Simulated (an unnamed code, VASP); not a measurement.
# Cross-check of TiSeS between VASP and the unnamed code

Wanted: the spread between two codes on one cell, functional and k mesh. The cell is taken from a series of runs on this material, whose earlier steps may have relaxed, scaled, displaced or heated it; both programs get it as it stands.

Program: the unnamed code. Level of theory: plane waves, with VASP 6.6.1 beside it; PBEsol. Results are calculated unless marked as measured.

**1. The starting structure**

The cell holds 3 atoms: 1 Ti, 1 S and 1 Se. Cell: a = 3.410 Å, b = 3.334 Å, c = 30.000 Å, α = 90.0°, β = 90.0°, γ = 120.8°. Vacuum lies along c.

**2. The unnamed code: zone-centre phonons, PBEsol, pair 1**

The unnamed code runs on its PAW soft_1 files.

Second derivatives magnify differences that forces hide, and they need a tight electronic threshold.

Input file input.yaml:

```yaml
crystal:
  lattice:
    - [3.4099453813, 0.0, 0.0]
    - [-1.7049726907, 2.8645063459, 0.0]
    - [0.0, 0.0, 30.0]
  atoms:
    - { symbol: Ti, position: [-0.0010478751, -0.0020957501, 0.3352742092] }
    - { symbol: S, position: [0.3362086034, 0.6724172067, 0.3809443688] }
    - { symbol: Se, position: [0.6648392717, 0.3296785434, 0.2804480887] }
  periodic: [true, true, false]
kpoints:
  mp_grid: { grid: [15, 15, 1] }
hamiltonian:
  xc: pbesol
  pseudopotentials: { kind: paw, paw: { folder: soft_1 }, xc_functional: pbe }
scf:
  occupations: { method: methfessel_paxton, width: 0.2 }
output:
  eigenvalues: true
phonons:
  method: dfpt
```

Command:

```
> dft run input.yaml --threads 8 --pin off --max-ram 16384MiB --backend cpu --events-out ev --progress --plain --runs-dir out
```

Numbers of over 12 decimals in the logs are rounded to 6 here.

What it wrote:

```text
zone centre: on kpoints.mp_grid the ground state, and the responses unless they are solved on pairs of k-points, stand on 64 of the mesh's 225 k-points, reduced under 2 symmetry operations, with k and −k counted as one. Each operation leaves every solved displacement unchanged or reverses it
Engine: dft, x86_64-unknown-linux-gnu
Pseudopotentials: kind: paw
Pseudopotential: Ti, paw, valence charge 12, recommended cutoff 420 eV (normal), soft_1/Ti.paw
Pseudopotential: S, paw, valence charge 6, recommended cutoff 420 eV (normal), soft_1/S.paw
Pseudopotential: Se, paw, valence charge 16, recommended cutoff 420 eV (normal), soft_1/Se.paw
Functional definition: PBEsol
  exchange = pbesol_x
  correlation = pbesol_c
Crystal: 3 atoms, lattice volume = 293.034 Å³
Basis set: ecut = 420 eV, 5781 PW (Γ), exchange–correlation on 48×48×432 points (8 copies of the dense FFT grid, shifted against one another)
Bands: 21, of which v1, the nominal top of the filled ones, is band 17 counted from 1 (16 counted from 0)
Symmetry: 2 space group operations
k-points: 64 of 225 (time reversal used)
Non-local potential: Ti, projectors of the file, l = 0: 3, l = 1: 2, l = 2: 3, l = 3: 1
Non-local potential: S, projectors of the file, l = 0: 2, l = 1: 2, l = 2: 1
Non-local potential: Se, projectors of the file, l = 0: 2, l = 1: 2, l = 2: 3, l = 3: 1
PAW form: soft (Blöchl's): semilocal exchange-correlation on the pseudo side does not see the compensation charge
PAW frozen core: Ti, regenerated for the run's functional, and the local potential with it (the file was generated under x = pbe(κ = 0.804, μ = 0.219515), c = pbe(β = 0.066725))
PAW frozen core: S, regenerated for the run's functional, and the local potential with it (the file was generated under x = pbe(κ = 0.804, μ = 0.219515), c = pbe(β = 0.066725))
PAW frozen core: Se, regenerated for the run's functional, and the local potential with it (the file was generated under x = pbe(κ = 0.804, μ = 0.219515), c = pbe(β = 0.066725))
PAW one-centre angular grid: Ti, 590 points (default); XC on 64 Gauss nodes
PAW one-centre angular grid: S, 110 points (default); XC on 64 Gauss nodes
PAW one-centre angular grid: Se, 590 points (default); XC on 64 Gauss nodes
Initial density: superposition of atomic densities (neutral atoms: chi_scale 0, normalization atom)
Initial wavefunctions: pseudopotential atomic-orbital guess
Functional: x = pbesol(κ = 0.804, μ = 0.123457), c = pbesol(β = 0.046)
SCF iter   1: F=—  HF=-8787.393009 eV  |F-HF|=—  |Δ(HF+E_count)|=         —  Δρ=2.47e-2  dr2=2.42e0  ethr=3.10e-3  ⟨swp⟩=14.9  Hψ=11180  notcnv=0
preconditioner: auto → LDOS  [metal: Δε(μ)=0.055 eV  Ē_g=7.659 eV  σ=0.200 eV  W_gap=0.23  n_scr=18 (ndim 8)  ℏωp=8.7 eV  f_vac=0.765  D(μ)=0.64/eV (n_scr^D=4)  β→1.0]
SCF iter   2: F=—  HF=-8787.845383 eV  |F-HF|=—  |Δ(HF+E_count)|=   4.52e-1  S|Δr|=    0.00e0  Δρ=2.85e-2  dr2=4.32e0  ethr=3.10e-3  ⟨swp⟩=4.3  Hψ=4010  notcnv=0
SCF iter   3: F=—  HF=-8786.691943 eV  |F-HF|=—  |Δ(HF+E_count)|=    1.15e0  S|Δr|=    0.00e0  Δρ=4.66e-3  dr2=8.74e-2  ethr=3.10e-3  ⟨swp⟩=4.2  Hψ=3436  notcnv=0  defer=1
SCF iter   4: F=—  HF=-8786.690215 eV  |F-HF|=—  |Δ(HF+E_count)|=   1.73e-3  S|Δr|=    0.00e0  Δρ=2.00e-3  dr2=3.11e-2  ethr=2.57e-4  ⟨swp⟩=3.1  Hψ=3538  notcnv=0
SCF iter   5: F=—  HF=-8786.684658 eV  |F-HF|=—  |Δ(HF+E_count)|=   5.56e-3  S|Δr|=    0.00e0  Δρ=5.83e-4  dr2=8.62e-4  ethr=9.16e-5  ⟨swp⟩=3.0  Hψ=2152  notcnv=0
SCF iter   6: F=—  HF=-8786.684469 eV  |F-HF|=—  |Δ(HF+E_count)|=   1.90e-4  S|Δr|=    0.00e0  Δρ=4.37e-4  dr2=1.39e-3  ethr=2.54e-6  ⟨swp⟩=4.0  Hψ=2880  notcnv=0
SCF iter   7: F=—  HF=-8786.684343 eV  |F-HF|=—  |Δ(HF+E_count)|=   1.26e-4  S|Δr|=    0.00e0  Δρ=7.32e-5  dr2=5.39e-5  ethr=2.54e-6  ⟨swp⟩=2.5  Hψ=1789  notcnv=0
SCF iter   8: F=—  HF=-8786.684329 eV  |F-HF|=—  |Δ(HF+E_count)|=   1.37e-5  S|Δr|=    0.00e0  Δρ=2.45e-5  dr2=2.73e-6  ethr=1.59e-7  ⟨swp⟩=3.3  Hψ=2528  notcnv=0
SCF iter   9: F=—  HF=-8786.684323 eV  |F-HF|=—  |Δ(HF+E_count)|=   6.79e-6  S|Δr|=    0.00e0  Δρ=4.51e-6  dr2=1.65e-7  ethr=8.02e-9  ⟨swp⟩=3.6  Hψ=2938  notcnv=0
SCF iter  10: F=—  HF=-8786.684323 eV  |F-HF|=—  |Δ(HF+E_count)|=   6.58e-8  S|Δr|=    0.00e0  Δρ=1.12e-6  dr2=4.80e-9  ethr=4.86e-10  ⟨swp⟩=3.7  Hψ=2950  notcnv=0
SCF iter  11: F=—  HF=-8786.684323 eV  |F-HF|=—  |Δ(HF+E_count)|=   3.10e-8  S|Δr|=    0.00e0  Δρ=3.44e-7  dr2=3.95e-10  ethr=1.41e-11  ⟨swp⟩=3.5  Hψ=2974  notcnv=0
SCF iter  12: F=—  HF=-8786.684323 eV  |F-HF|=—  |Δ(HF+E_count)|=   4.22e-9  S|Δr|=    0.00e0  Δρ=9.13e-8  dr2=4.45e-11  ethr=1.16e-12  ⟨swp⟩=3.2  Hψ=2665  notcnv=0
SCF iter  13: F=-8786.684323 eV  HF=-8786.684323 eV  |F-HF|=5.09e-11  |Δ(HF+E_count)|=  8.97e-10  S|Δr|=    0.00e0  Δρ=2.65e-8  dr2=2.61e-12  ethr=1.00e-12  ⟨swp⟩=14.0  Hψ=10097  notcnv=0
SCF 1 converged in 13 iterations: F = -8786.684323 eV  dr2 = 2.61e-12
  greatest PAW one-centre occupation: 1.000 electrons in one spin orbital (limit 2), on the Se atom at site 2 (counted from 0), in its partial waves of l = 2
DFPT response loops at Γ: preconditioner auto → none (partly filled bands, converged f_vac=0.773); β = 0.50; Broyden in place of MSR1
SCF converged after 13 iterations
Stability not checked: this state was not tested for a lower state beside it, because cold or Methfessel-Paxton smearing, or corrected tetrahedra, fill the levels in a way that the test cannot read (fill_not_monotonic; see scf.lower_state_search)
Free energy (F): -8786.684323 eV
Harris-Foulkes:  -8786.684323 eV  (|F-HF|=5.09e-11)
Internal energy: -8786.686101 eV  (E = F + TS)
E sigma→0 (E₀):  -8786.684767 eV
Entropy (-TS):   0.001778 eV (0.593 meV/atom)
Fermi energy:    -5.403716 eV
Step filling:    the computed levels leave a gap of 0.0593 eV = 0.3 smearing widths at the electron count; against every level under it full and every level over it empty, smearing changes F+E_penalty+E_count by +0.694 meV and its σ→0 estimate by +0.249 meV
--- Per-component energies (eV) ---
  E_band       = -1057.456932
  E_kinetic    = 497.344764
  E_local      = -68650.957814  (includes V_loc(G=0)·N_el)
  E_nonlocal   = -257.026622
  E_hartree    = 34021.541370
  E_xc         = -288.690339
  E_vxc        = -318.970829  (∫ρ·V_xc dr)
  E_paw        = -3694.963435  (= ΣΔE_a)
  E_vpaw       = -370.928648  (= ΣTr[D̂ρ^β])
  E_aug_tail   = -0.000436  (compensation charges beyond the density's cutoff)
  E_ewald      = 29584.856625
  E_core_change = 1.209786  (= ΣΔE_core)
  E_smearing   = 0.001778  (= −TS)
  E_closure    = -0.000000  (closes the sum)
  Σ components = -8786.684323   (vs F -8786.684323, Δ=0.00e0)
--- Band table (eV; the first three rows and the last of 64) ---
  k-point 0: bands = [... 13 lower, -7.8312, -7.2136, -4.9466, -4.8422, -4.7914, -4.6316, -4.4575, -1.6188]
  k-point 1: bands = [... 13 lower, -8.0269, -6.9886, -5.3807, -5.3748, -4.6239, -4.4370, -4.1961, -1.8038]
  k-point 2: bands = [... 13 lower, -8.0020, -6.7634, -6.2967, -5.8139, -4.7053, -4.0721, -3.9741, -2.2546]
  k-point 63: bands = [... 13 lower, -8.5589, -8.4517, -7.8188, -7.2351, -4.4624, -3.9060, -3.5552, -2.5406]
--- Phonons (Γ-DFPT): 9 representative perturbations + reference, on 64 of 225 k-points (Σ response iterations 39) ---
  k mesh reduced under 2 symmetry operations, with k and −k counted as one. Each operation leaves every solved displacement unchanged or reverses it
  ASR residual: 7.593e-5 → 0.000e0 eV/Å²; symmetrization residual: 6.722e-6 eV/Å²
  ASR residual per site (eV/Å²): 7.59e-5 2.23e-5 2.37e-5
  Γ frequencies (cm⁻¹): 0.00 0.00 0.00 130.00 131.32 234.82 239.25 249.66 384.42
  non-analytic LO–TO correction: not included (Born effective charges unavailable; polar crystals: no LO–TO splitting at Γ)
```

Wall time 49 s (8 threads of Intel Xeon Platinum 8581C at 2.10GHz (Emerald Rapids), shared host); peak memory 1.9 GiB.

(Continued in part 2 of 3.)

[Lines on the potential files, build, host, timing and source positions are cut from VASP's logs without a mark.]

[Logs are printed without paths, hosts, clocks, repeated set-up lines and the standing remarks that a program may print on its own settings, such as how far it seeks lower states.]

[Hosts, paths, dates, database ids (printed as entryN), source tags and the programs' standing remarks are cut or masked in the printed files.]

[VASP runs that did not converge can be left out without a line of their own.]
